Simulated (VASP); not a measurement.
# Be2Al5: relaxation of cell and atoms with BLYP

The system is Be2Al5.

```
Be Al
1.0
     6.41056    0.00000    0.00000
     0.00000    6.41056    0.00000
     0.00000    0.00000    2.68806
Be Al
2 5
Direct
  0.50000 0.00000 0.00000
  0.00000 0.50000 0.00000
  0.79066 0.79066 0.50000
  0.20934 0.20934 0.50000
  0.20934 0.79066 0.50000
  0.79066 0.20934 0.50000
  0.50000 0.50000 0.50000
```

The cell was built by a generator and needn't be a form met in nature.

```json
{"Program": "VASP 6.6.1", "Task": "relaxation of cell and atoms", "Functional": "BLYP", "Potentials or basis": "VASP PAW PBE potentials, release 64 (Be, Al)", "Cutoff": "600 eV", "k mesh": "3 × 3 × 7", "Occupations": "fermi-dirac, width 0.05 eV", "Spin": "no spin polarisation", "Further INCAR settings": "ALGO = Normal; EDIFF = 1e-06; IBRION = 2; EDIFFG = -0.02; NSW = 60; ISIF = 3"}
```

```json
{
  "Relaxed volume": "16.75 Å³/atom",
  "Relaxed cell": "a = 6.629 Å, b = 6.629 Å, c = 2.669 Å, α = 90.00°, β = 90.00°, γ = 90.00°",
  "Space group after relaxing (to 0.05 Å)": "P4/mmm (No. 123)",
  "Energy gained by relaxing": "12.2 meV/atom",
  "Ionic steps": "6",
  "Pressure after relaxing": "0.0 GPa"
}
```

Stress tensor (GPa, compression positive):
```
 0.03  0.00  0.00
 0.00  0.03  0.00
 0.00  0.00 -0.12
```

Step by step:
| step | energy change (eV) | largest force (eV/Å) | pressure (GPa) | volume (Å³) |
| --- | --- | --- | --- | --- |
| 1 | 0.0000 | 0.0202 | 3.46 | 110.47 |
| 2 | -0.0620 | 0.0020 | 0.25 | 116.01 |
| 3 | -0.0623 | 0.0008 | -0.01 | 116.51 |
| 4 | -0.0642 | 0.0039 | -0.02 | 116.59 |
| 5 | -0.0722 | 0.0084 | -0.04 | 116.82 |
| 6 | -0.0851 | 0.0006 | -0.02 | 117.25 |

Final structure:
```cif
data_structure
_symmetry_space_group_name_H-M 'P 1'
_symmetry_Int_Tables_number 1
_cell_length_a 6.6287
_cell_length_b 6.6287
_cell_length_c 2.6685
_cell_angle_alpha 90.000
_cell_angle_beta 90.000
_cell_angle_gamma 90.000
_cell_volume 117.25
loop_
_atom_site_label
_atom_site_type_symbol
_atom_site_fract_x
_atom_site_fract_y
_atom_site_fract_z
_atom_site_occupancy
Be1 Be 0.50000 0.00000 0.00000 1
Be2 Be 0.00000 0.50000 0.00000 1
Al1 Al 0.79084 0.79084 0.50000 1
Al2 Al 0.20916 0.20916 0.50000 1
Al3 Al 0.20916 0.79084 0.50000 1
Al4 Al 0.79084 0.20916 0.50000 1
Al5 Al 0.50000 0.50000 0.50000 1
```

Levels at points of the mesh, in eV from the Fermi level:
```tsv
k point	band 6	band 7	band 8	band 9	band 10	band 11	band 12	band 13
(0.00, 0.00, 0.00)	-3.99	-3.63	-3.63	-2.50	1.81	1.81	3.37	3.69
```

Wall time 88 s on 1 thread of Intel(R) Xeon(R) 6975P-C (Granite Rapids), with other jobs on the host, peak memory 0.24 GiB.

Caveat: the bands computed are all filled at some k points, so no gap is given; the PAW data sets were made with another functional, which shifts forces and pressure a little.

A second look at the settings:

The output of the VASP run above holds a warning:

```
Your highest band is occupied at some k-points! Unless you are
performing a calculation for an insulator or semiconductor, without
unoccupied bands, you have included TOO FEW BANDS!! Please increase
the parameter NBANDS in file INCAR to ensure that the highest band
is unoccupied at all k-points. It is always recommended to include
a few unoccupied bands to accelerate the convergence of
molecular-dynamics runs (even for insulators or semiconductors),
since the presence of unoccupied bands improves wavefunction
prediction and helps to suppress 'band-crossings'.
```

With 13 bands the highest one wasn't always empty. A run without an empty band can't tell whether further states should be occupied, and if they should, its results are off.

So the calculation was run again with this line in the INCAR, all else as before:

```
NBANDS = 19
```

The warning no longer appears.

|  | first run | second run |
| --- | --- | --- |
| relaxed volume per atom (Å³) | 16.75 | 16.75 |
| relaxed length of the first cell vector (Å) | 6.629 | 6.629 |
| relaxed length of the third cell vector (Å) | 2.669 | 2.668 |

Here the values hardly move, which could only be known by checking.

Both runs used VASP 6.6.1, the later one in a build with local bug fixes. The second took 137 s on one core of an Intel Xeon 6975P-C, on a shared host.

Launch command:

```sh
cat potpaw_PBE.64/Be/POTCAR potpaw_PBE.64/Al/POTCAR > POTCAR
mpirun -np 1 vasp_std > vasp.out
```
